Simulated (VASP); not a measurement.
# Se (Pm-3n) in VASP: notebook

Se is run at these levels: r2SCAN; tasks: relaxation of cell and atoms, single point.

All numbers are computed with VASP 6.6.1; they aren't measurements. Logs are shortened: lines on timing, memory, paths and dates and some standing lists are left out, and cuts for length are marked.

## (1) The cell of the first run

Symmetry: Pm-3n, No. 223, cubic system. Conventional cell: a = 5.980 Å, b = 5.980 Å, c = 5.980 Å, α = 90.00°, β = 90.00°, γ = 90.00°. Within 4.4 Å of Se (site symmetry m-3) lie 12 Se at 3.34 Å. Se (site symmetry -4m2) has 14 Se at 2.99 to 3.66 Å within 3.9 Å.

## (2) Relaxation of cell and atoms, r2SCAN

Input file POSCAR:

```
Se
1.0
    5.9801658726      0.0000000000      0.0000000000
    0.0000000000      5.9801658726      0.0000000000
    0.0000000000      0.0000000000      5.9801658726
Se
8
Direct
    0.5000000000      0.5000000000      0.5000000000
    0.0000000000      0.0000000000      0.0000000000
    0.2500000000      0.0000000000      0.5000000000
    0.5000000000      0.2500000000      0.0000000000
    0.5000000000      0.7500000000      0.0000000000
    0.7500000000      0.0000000000      0.5000000000
    0.0000000000      0.5000000000      0.7500000000
    0.0000000000      0.5000000000      0.2500000000
```

Input file INCAR.step1:

```
SYSTEM = Se
PREC = Accurate ; ENCUT = 600
ISMEAR = 0 ; SIGMA = 0.1
LREAL = .FALSE. ; LASPH = .TRUE.
NELM = 100 ; GGA = PE
ALGO = Normal ; EDIFF = 1E-4
LWAVE = .TRUE. ; LCHARG = .FALSE.
```

Input file INCAR.step2:

```
SYSTEM = Se
PREC = Accurate ; ENCUT = 600
EDIFF = 1E-7 ; ISMEAR = 0
SIGMA = 0.1 ; LREAL = .FALSE.
LASPH = .TRUE. ; NELM = 100
ALGO = Normal ; ISIF = 3
LWAVE = .FALSE. ; LCHARG = .FALSE.
METAGGA = R2SCAN ; LMIXTAU = .TRUE.
IBRION = 2 ; NSW = 90
EDIFFG = -0.04 ; ISTART = 1
```

Input file KPOINTS:

```
Automatic mesh
0
G
  4 4 4
  0 0 0
```

Potentials or basis: VASP PAW PBE potentials, release 64 (Se).

Launch:

```
$ cat potpaw_PBE.64/Se/POTCAR > POTCAR
$ cp INCAR.step1 INCAR
$ mpirun -np 1 vasp_std > vasp.out
$ cp INCAR.step2 INCAR
$ mpirun -np 1 vasp_std > vasp.out
```

OUTCAR:

```text
SYSTEM = Se
   PREC = Accurate
   ENCUT = 600
   EDIFF = 1E-7
   ISMEAR = 0
   LREAL = .FALSE.
   LASPH = .TRUE.
   NELM = 100
   ISIF = 3
   METAGGA = R2SCAN
   IBRION = 2
   NSW = 90
   EDIFFG = -0.04
   ISTART = 1

 ion  position               nearest neighbor table
   1  0.500  0.500  0.500-
   2  0.000  0.000  0.000-
   3  0.250  0.000  0.500-
   4  0.500  0.250  0.000-
   5  0.500  0.750  0.000-
   6  0.750  0.000  0.500-
   7  0.000  0.500  0.750-
   8  0.000  0.500  0.250-

  LATTYP: Found a simple cubic cell.
 ALAT       =     5.9801658726

  Lattice vectors:

 A1 = (   5.9801658726,   0.0000000000,   0.0000000000)
 A2 = (   0.0000000000,   5.9801658726,   0.0000000000)
 A3 = (   0.0000000000,   0.0000000000,   5.9801658726)

Analysis of symmetry for initial positions (statically):
=====================================================================
 Subroutine PRICEL returns:
 Original cell was already a primitive cell.

 Routine SETGRP: Setting up the symmetry group for a
 simple cubic supercell.

 Subroutine GETGRP returns: Found 48 space group operations
 (whereof 24 operations were pure point group operations)
 out of a pool of 48 trial point group operations.

The static configuration has the point symmetry T_h .
 The point group associated with its full space group is O_h .

Analysis of symmetry for dynamics (positions and initial velocities):
=====================================================================
 Subroutine PRICEL returns:
 Original cell was already a primitive cell.

 Routine SETGRP: Setting up the symmetry group for a
 simple cubic supercell.

 Subroutine GETGRP returns: Found 48 space group operations
 (whereof 24 operations were pure point group operations)
 out of a pool of 48 trial point group operations.

The dynamic configuration has the point symmetry T_h .
 The point group associated with its full space group is O_h .

 Subroutine INISYM returns: Found 48 space group operations
 (whereof 24 operations are pure point group operations),
 and found     1 'primitive' translations

----------------------------------------------------------------------------------------

                                     Primitive cell

  volume of cell :     213.8650

  direct lattice vectors                    reciprocal lattice vectors
     5.980165873  0.000000000  0.000000000     0.167219442  0.000000000  0.000000000
     0.000000000  5.980165873  0.000000000     0.000000000  0.167219442  0.000000000
     0.000000000  0.000000000  5.980165873     0.000000000  0.000000000  0.167219442

  length of vectors
     5.980165873  5.980165873  5.980165873     0.167219442  0.167219442  0.167219442

  position of ions in fractional coordinates (direct lattice)
     0.500000000  0.500000000  0.500000000
     0.000000000  0.000000000  0.000000000
     0.250000000  0.000000000  0.500000000
     0.500000000  0.250000000  0.000000000
     0.500000000  0.750000000  0.000000000
     0.750000000  0.000000000  0.500000000
     0.000000000  0.500000000  0.750000000
     0.000000000  0.500000000  0.250000000

  ion indices of the primitive-cell ions
   primitive index   ion index
                 1           1
                 2           2
                 3           3
                 4           4
                 5           5
                 6           6
                 7           7
                 8           8

----------------------------------------------------------------------------------------

 KPOINTS: Automatic mesh

Automatic generation of k-mesh.
 Grid dimensions read from file:
 generate k-points for:    4    4    4

 Generating k-lattice:

  Cartesian coordinates                     Fractional coordinates (reciprocal lattice)
     0.041804860  0.000000000  0.000000000     0.250000000  0.000000000  0.000000000
     0.000000000  0.041804860  0.000000000     0.000000000  0.250000000  0.000000000
     0.000000000  0.000000000  0.041804860     0.000000000  0.000000000  0.250000000

  Length of vectors
     0.041804860  0.041804860  0.041804860

  Shift w.r.t. Gamma in fractional coordinates (k-lattice)
     0.000000000  0.000000000  0.000000000

 Subroutine IBZKPT returns following result:
 ===========================================

 Found     10 irreducible k-points:

 Following reciprocal coordinates:
            Coordinates               Weight
  0.000000  0.000000  0.000000      1.000000
  0.250000  0.000000  0.000000      6.000000
  0.500000  0.000000  0.000000      3.000000
  0.250000  0.250000  0.000000     12.000000
  0.500000  0.250000  0.000000     12.000000
  0.500000  0.500000  0.000000      3.000000
  0.250000  0.250000  0.250000      8.000000
  0.500000  0.250000  0.250000     12.000000
  0.500000  0.500000  0.250000      6.000000
  0.500000  0.500000  0.500000      1.000000
   k-points           NKPTS =     10   k-points in BZ     NKDIM =     10   number of bands    NBANDS=     29
[... 29 lines left out ...]
   NUPDOWN=      -1.0000    fix difference up-down
   EMIN   =  10.00;   EMAX   =-10.00  energy-range for DOS
   EFERMI =   0.00;   METHOD = LEGACY
   ISMEAR =     0;   SIGMA  =   0.10  broadening in eV -4-tet -1-fermi 0-gaus
   EFERMI_NEDOS =   21; number of points for ismear=-14 and -15
   IALGO  =     38    algorithm
   IMIX   =      4    mixing-type and parameters
     AMIX     =   0.40;   BMIX     =  1.00
     AMIX_MAG =   1.60;   BMIX_MAG =  1.00
  volume/ion in A,a.u.               =      26.73       180.40
  Fermi-wavevector in a.u.,A,eV,Ry     =   0.994891  1.880071 13.467147  0.989807
  Thomas-Fermi vector in A             =   2.126873
   LORBIT       =      0    0 simple, 1 ext, 2 COOP (PROOUT), +10 PAW based schemes
   METAGGA = R2SCAN    functional components
   LHFCALC =     F    Hartree Fock is set to
   AEXX    =    0.0000 exact exchange contribution
   IVDW    =     0    specifies the selected vdW correction
   LEPSILON=     F    determine dielectric tensor
   LRPA    =     F    only Hartree local field effects (RPA)
 conjugate gradient relaxation of ions
 non-spin polarized calculation
 Gauss-broadening in eV      SIGMA  =   0.10
  energy-cutoff  :      600.00
  volume of cell :      213.86
 maximum number of plane-waves:      7184
 NGX is ok and might be reduce to    48
   NGX = 23   NGY = 23   NGZ = 23

--------------------------------------- Ionic step        1  -------------------------------------------

 number of electron      47.9999991 magnetization

 Free energy of the ion-electron system (eV)
  ---------------------------------------------------
  ext. energy  EPLUGINS =         0.00000000
  ---------------------------------------------------
  free energy    TOTEN  =      -105.36865953 eV

  energy without entropy =     -105.28650696  energy(sigma->0) =     -105.32758324

 E-fermi :   2.1626     XC(G=0):  -9.7404

 val. band max:        2.1316864798   @ k =   0.2500   0.2500   0.0000
 cond. band min:       2.1896603070   @ k =   0.2500   0.2500   0.0000
 fundamental gap:      0.0579738272
 Fermi energy:         2.1625908687

 k-point     1 :       0.0000    0.0000    0.0000
  band No.  band energies     occupation
      1     -12.4540      2.00000
      2     -10.8165      2.00000
      3     -10.8165      2.00000
      4     -10.7755      2.00000
      5      -9.8515      2.00000
      6      -9.5511      2.00000
[... 373 lines left out ...]
 POSITION                                       TOTAL-FORCE (eV/Angst)
 -----------------------------------------------------------------------------------
      2.76024      2.76024      2.76024         0.000000      0.000000     -0.000000
      0.00000      0.00000      0.00000         0.000000      0.000000     -0.000000
      1.38012      5.52048      2.76024        -0.000000     -0.000000      0.000000
      2.76024      1.38012      0.00000        -0.000000      0.000000     -0.000000
      2.76024      4.14036      5.52048         0.000000      0.000000      0.000000
      4.14036     -0.00000      2.76024         0.000000      0.000000     -0.000000
      5.52048      2.76024      4.14036        -0.000000     -0.000000     -0.000000
      5.52048      2.76024      1.38012         0.000000      0.000000     -0.000000
 -----------------------------------------------------------------------------------
    total drift:                                0.000000     -0.000000      0.000000

  FREE ENERGIE OF THE ION-ELECTRON SYSTEM (eV)
  ---------------------------------------------------
  free  energy   TOTEN  =      -107.1356613316 eV

  energy  without entropy=     -107.0743727283  energy(sigma->0) =     -107.10501703

--------------------------------------- Ionic step        3  -------------------------------------------

 number of electron      48.0000010 magnetization

 Free energy of the ion-electron system (eV)
  ---------------------------------------------------
  ext. energy  EPLUGINS =         0.00000000
  ---------------------------------------------------
  free energy    TOTEN  =      -107.13734983 eV

  energy without entropy =     -107.07650829  energy(sigma->0) =     -107.10692906

 E-fermi :   4.8157     XC(G=0): -10.9494

 val. band max:        4.7722493451   @ k =   0.2500   0.2500   0.2500
 cond. band min:       4.8490689867   @ k =   0.2500   0.2500   0.0000
 fundamental gap:      0.0768196417
 Fermi energy:         4.8157464796

 k-point     1 :       0.0000    0.0000    0.0000
  band No.  band energies     occupation
      1     -11.6762      2.00000
      2      -9.0255      2.00000
      3      -9.0255      2.00000
      4      -8.9374      2.00000
      5      -7.2685      2.00000
      6      -7.1168      2.00000
[... 331 lines left out ...]
 POSITION                                       TOTAL-FORCE (eV/Angst)
 -----------------------------------------------------------------------------------
      2.75424      2.75424      2.75424         0.000000     -0.000000      0.000000
      0.00000      0.00000      0.00000        -0.000000     -0.000000      0.000000
      1.37712     -0.00000      2.75424        -0.000000      0.000000      0.000000
      2.75424      1.37712      0.00000        -0.000000      0.000000     -0.000000
      2.75424      4.13137      0.00000         0.000000     -0.000000     -0.000000
      4.13137     -0.00000      2.75424         0.000000     -0.000000     -0.000000
     -0.00000      2.75424      4.13137         0.000000      0.000000      0.000000
     -0.00000      2.75424      1.37712        -0.000000     -0.000000     -0.000000
 -----------------------------------------------------------------------------------
    total drift:                                0.000000     -0.000000      0.000000

  FREE ENERGIE OF THE ION-ELECTRON SYSTEM (eV)
  ---------------------------------------------------
  free  energy   TOTEN  =      -107.1373498339 eV

  energy  without entropy=     -107.0765082905  energy(sigma->0) =     -107.10692906

 reached required accuracy - stopping structural energy minimisation
```

Run time: 8.8 min. Hardware: 1 thread of Intel Xeon Platinum 8375C at 2.90GHz (Ice Lake), shared host; peak memory 0.38 GiB.

What came out:

* Free energy: -107.1373 eV
* Relaxed volume: 20.89 Å³/atom
* Relaxed cell: a = 5.508 Å, b = 5.508 Å, c = 5.508 Å, α = 90.00°, β = 90.00°, γ = 90.00°
* Space group after relaxing (to 0.05 Å): Pm-3n (No. 223)
* Energy gained by relaxing: 221.1 meV/atom
* Ionic steps: 3
* Pressure after relaxing: 0.0 GPa

Step by step:
```csv
step,energy change (eV),largest force (eV/Å),pressure (GPa),volume (Å³)
1,0.0000,0.0000,-9.55,213.86
2,-1.7670,0.0000,-0.46,168.24
3,-1.7687,0.0000,-0.02,167.15
```

Final structure:
```cif
data_structure
_symmetry_space_group_name_H-M 'P 1'
_symmetry_Int_Tables_number 1
_cell_length_a 5.5085
_cell_length_b 5.5085
_cell_length_c 5.5085
_cell_angle_alpha 90.000
_cell_angle_beta 90.000
_cell_angle_gamma 90.000
_cell_volume 167.15
loop_
_atom_site_label
_atom_site_type_symbol
_atom_site_fract_x
_atom_site_fract_y
_atom_site_fract_z
_atom_site_occupancy
Se1 Se 0.50000 0.50000 0.50000 1
Se2 Se 0.00000 0.00000 0.00000 1
Se3 Se 0.25000 0.00000 0.50000 1
Se4 Se 0.50000 0.25000 0.00000 1
Se5 Se 0.50000 0.75000 0.00000 1
Se6 Se 0.75000 0.00000 0.50000 1
Se7 Se 0.00000 0.50000 0.75000 1
Se8 Se 0.00000 0.50000 0.25000 1
```

Caveat: the volume moved by over 15 % at a fixed basis, so the end points are rough; the bands computed are all filled at some k points, so no gap is given; the PAW data sets were made with another functional, which shifts forces and pressure a little.

## (3) Single point, r2SCAN

This run uses another cell than the first one, of 20.79 Å³/atom, 0.778 times its volume.

POSCAR: that of step 2 with these lines changed.

```diff
@@ -2,5 +2,5 @@
 1.0
-    5.9801658726      0.0000000000      0.0000000000
-    0.0000000000      5.9801658726      0.0000000000
-    0.0000000000      0.0000000000      5.9801658726
+    5.4993415384      0.0000000000      0.0000000000
+    0.0000000000      5.4993415384      0.0000000000
+    0.0000000000      0.0000000000      5.4993415384
 Se
```

Input file INCAR.step1:

```
ALGO = Normal ; EDIFF = 1E-4
ENCUT = 520 ; GGA = PE
ISMEAR = 0 ; LASPH = T
LCHARG = F ; LREAL = F
LWAVE = T ; NBANDS = 34
NELM = 100 ; PREC = Accurate
SIGMA = 0.1
```

Input file INCAR.step2:

```
ALGO = Normal ; EDIFF = 1E-6
ENCUT = 520 ; ISIF = 2
ISMEAR = 0 ; ISTART = 1
LASPH = T ; LCHARG = T
LELF = T ; LMIXTAU = T
LREAL = F ; LVHAR = T
LWAVE = F ; METAGGA = R2SCAN
NBANDS = 34 ; NELM = 100
PREC = Accurate ; SIGMA = 0.1
```

Input file KPOINTS:

```
k-points
0
Gamma
  8 8 8
```

Potentials or basis: VASP PAW PBE potentials, release 64 (Se).

Launch:

```
$ cat potpaw_PBE.64/Se/POTCAR > POTCAR
$ cp INCAR.step1 INCAR
$ mpirun -np 1 vasp_std > vasp.out
$ cp INCAR.step2 INCAR
$ mpirun -np 1 vasp_std > vasp.out
```

Wall time 18 min (1 thread of AMD EPYC 7R43 (Zen 3), shared host); peak memory 0.32 GiB.

The run converged. Its results:

```
Free energy            : -107.1109 eV
Pressure               : -0.1 GPa
Band gap on the k mesh : zero (band 24 reaches 5.57 eV, above the bottom of band 25 at 4.05 eV)
```

Levels at points of the mesh, in eV from the Fermi level:
```
           k point  band 22  band 23  band 24  band 25  band 26  band 27
(0.00, 0.00, 0.00)    -0.20    -0.20     0.23     0.23     0.23     1.62
(0.50, 0.00, 0.00)    -1.16    -0.45    -0.45     0.20     0.20     1.54
(0.50, 0.50, 0.00)    -0.60    -0.22    -0.22     0.34     0.34     0.51
(0.50, 0.50, 0.50)    -0.93    -0.78    -0.78    -0.78    -0.78    -0.26
```

Caveat: the PAW data sets were made with another functional, which shifts forces and pressure a little.

## (4) Single point, r2SCAN

This run uses another cell than the first one, of 20.91 Å³/atom, 0.782 times its volume.

POSCAR: that of step 3 with these lines changed.

```diff
@@ -2,5 +2,5 @@
 1.0
-    5.4993415384      0.0000000000      0.0000000000
-    0.0000000000      5.4993415384      0.0000000000
-    0.0000000000      0.0000000000      5.4993415384
+    5.5097346193      0.0000000000      0.0000000000
+    0.0000000000      5.5097346193      0.0000000000
+    0.0000000000      0.0000000000      5.5097346193
 Se
```

Input file INCAR.step1:

```
ALGO = Normal
EDIFF = 1E-4
ENCUT = 520
GGA = PE
ISMEAR = 0
LASPH = T
LCHARG = F
LREAL = F
LWAVE = T
NBANDS = 34
NELM = 100
PREC = Accurate
SIGMA = 0.1
```

Input file INCAR.step2:

```
ALGO = Normal
EDIFF = 1E-6
ENCUT = 520
ISIF = 2
ISMEAR = 0
ISTART = 1
LASPH = T
LCHARG = F
LMIXTAU = T
LREAL = F
LWAVE = F
METAGGA = R2SCAN
NBANDS = 34
NELM = 100
PREC = Accurate
SIGMA = 0.1
```

Input file KPOINTS:

```
k-points
0
Gamma
  4 4 4
```

Launch:

```
$ cat potpaw_PBE.64/Se/POTCAR > POTCAR
$ cp INCAR.step1 INCAR
$ mpirun -np 1 vasp_std > vasp.out
$ cp INCAR.step2 INCAR
$ mpirun -np 1 vasp_std > vasp.out
```

It took 6.1 min on 1 thread of AMD EPYC 7R43 (Zen 3), shared host; peak memory 0.25 GiB.

It converged, with:

```
Free energy            : -107.1545 eV
Pressure               : -0.1 GPa
Band gap on the k mesh : zero (band 24 reaches 4.98 eV, above the bottom of band 25 at 4.00 eV)
```

Levels at points of the mesh, in eV from the Fermi level:
| k point | band 21 | band 22 | band 23 | band 24 | band 25 | band 26 | band 27 | band 28 |
| --- | --- | --- | --- | --- | --- | --- | --- | --- |
| (0.00, 0.00, 0.00) | -0.22 | -0.22 | -0.22 | 0.19 | 0.19 | 0.19 | 1.57 | 1.57 |
| (0.50, 0.00, 0.00) | -1.18 | -1.18 | -0.49 | -0.49 | 0.17 | 0.17 | 1.49 | 1.49 |
| (0.50, 0.50, 0.00) | -1.28 | -0.62 | -0.25 | -0.25 | 0.31 | 0.31 | 0.47 | 0.48 |
| (0.50, 0.50, 0.50) | -0.95 | -0.95 | -0.80 | -0.80 | -0.80 | -0.80 | -0.30 | -0.30 |

Caveat: the PAW data sets were made with another functional, which shifts forces and pressure a little.

## (5) Single point, r2SCAN

POSCAR: that of step 4 with these lines changed.

```diff
@@ -2,5 +2,5 @@
 1.0
-    5.5097346193      0.0000000000      0.0000000000
-    0.0000000000      5.5097346193      0.0000000000
-    0.0000000000      0.0000000000      5.5097346193
+    5.9801658726      0.0000000000      0.0000000000
+    0.0000000000      5.9801658726      0.0000000000
+    0.0000000000      0.0000000000      5.9801658726
 Se
```

Input file INCAR.step1:

```
SYSTEM = Se
  PREC = Accurate
  ENCUT = 520
  ISMEAR = 0
  SIGMA = 0.1
  LREAL = .False.
  LASPH = .True.
  NELM = 100
  NBANDS = 34
  GGA = PE
  ALGO = Normal
  EDIFF = 1E-4
  LWAVE = .True.
  LCHARG = .False.
```

Input file INCAR.step2:

```
SYSTEM = Se
  PREC = Accurate
  ENCUT = 520
  EDIFF = 1E-6
  ISMEAR = 0
  SIGMA = 0.1
  LREAL = .False.
  LASPH = .True.
  NELM = 100
  ALGO = Normal
  ISIF = 2
  LWAVE = .False.
  LCHARG = .False.
  METAGGA = R2SCAN
  LMIXTAU = .True.
  NBANDS = 34
  ISTART = 1
```

Input file KPOINTS:

```
regular mesh
0
Gamma
  4 4 4
  0 0 0
```

Launch:

```
$ cat potpaw_PBE.64/Se/POTCAR > POTCAR
$ cp INCAR.step1 INCAR
$ mpirun -np 1 vasp_std > vasp.out
$ cp INCAR.step2 INCAR
$ mpirun -np 1 vasp_std > vasp.out
```

Run time: 7.4 min. Hardware: 1 thread of AMD EPYC 7R43 (Zen 3), shared host; peak memory 0.32 GiB.

Results (log left out):

```yaml
Free_energy: -105.3788 eV
Pressure: -9.6 GPa
Band_gap_on_the_k_mesh: zero (band 24 reaches 2.35 eV, above the bottom of band 25 at 1.67 eV)
```

Levels at points of the mesh, in eV from the Fermi level:
```csv
k point,band 21,band 22,band 23,band 24,band 25,band 26,band 27,band 28
"(0.00, 0.00, 0.00)",-0.12,-0.12,-0.12,0.19,0.19,0.19,1.01,1.01
"(0.50, 0.00, 0.00)",-0.83,-0.83,-0.50,-0.50,0.09,0.09,0.98,0.98
"(0.50, 0.50, 0.00)",-0.90,-0.40,-0.24,-0.24,0.18,0.18,0.27,0.29
"(0.50, 0.50, 0.50)",-0.63,-0.63,-0.49,-0.49,-0.49,-0.49,-0.15,-0.15
```

Caveat: the PAW data sets were made with another functional, which shifts forces and pressure a little.

## (6) Overview

| task | cell | k mesh | cutoff (eV) | gap on the mesh (eV) | pressure (GPa) |
| --- | --- | --- | --- | --- | --- |
| relaxation of cell and atoms | relaxed from a = 5.980 Å, 8 atoms | 4 × 4 × 4 | 600 | - | 0.0 |
| single point | a = 5.499 Å, 8 atoms | 8 × 8 × 8 | 520 | none | -0.1 |
| single point | a = 5.510 Å, 8 atoms | 4 × 4 × 4 | 520 | none | -0.1 |
| single point | a = 5.980 Å, 8 atoms | 4 × 4 × 4 | 520 | none | -9.6 |

Alike in all rows: level r2SCAN; potentials or basis VASP PAW PBE potentials, release 64 (Se); no spin polarisation; smearing gaussian 0.1 eV.

Caveats: the PAW data sets were made with another functional, which shifts forces and pressure a little; the volume moved by over 15 % at a fixed basis, so the end points are rough (some runs); the bands computed are all filled at some k points, so no gap is given (some runs).

Absolute energies hang on the potentials; compare differences alone.

Checking the settings:

There is a warning in the output of one of the VASP runs behind these results (Se, r2SCAN, 4×4×4 mesh):

```
Your highest band is occupied at some k-points! Unless you are
performing a calculation for an insulator or semiconductor, without
unoccupied bands, you have included TOO FEW BANDS!! Please increase
the parameter NBANDS in file INCAR to ensure that the highest band
is unoccupied at all k-points. It is always recommended to include
a few unoccupied bands to accelerate the convergence of
molecular-dynamics runs (even for insulators or semiconductors),
since the presence of unoccupied bands improves wavefunction
prediction and helps to suppress 'band-crossings'.
```

With 29 bands the highest one wasn't always empty. A run without an empty band can't tell whether further states should be occupied, and if they should, its results are off.

So the calculation was run again with this line in the INCAR, all else as before:

```
NBANDS = 41
```

The warning no longer appears.

|  | first run | second run |
| --- | --- | --- |
| energy per atom, σ → 0 (eV) | -13.3884 | -13.3919 |
| relaxed volume per atom (Å³) | 20.89 | 20.87 |
| relaxed length of the first cell vector (Å) | 5.508 | 5.506 |

With the change the energy per atom falls by 0.0035 eV. As far as this setting goes, the second run's values are the better ones. But the second run ends far from its input cell, whose plane waves it kept, so it should be relaxed again from there. The other settings and the input cell are as before, and weren't tested.

Both runs used VASP 6.6.1, the later one in a build with local bug fixes that don't change this comparison. The second took 11 min on one core of an Intel Xeon 6975P-C, on a shared host.
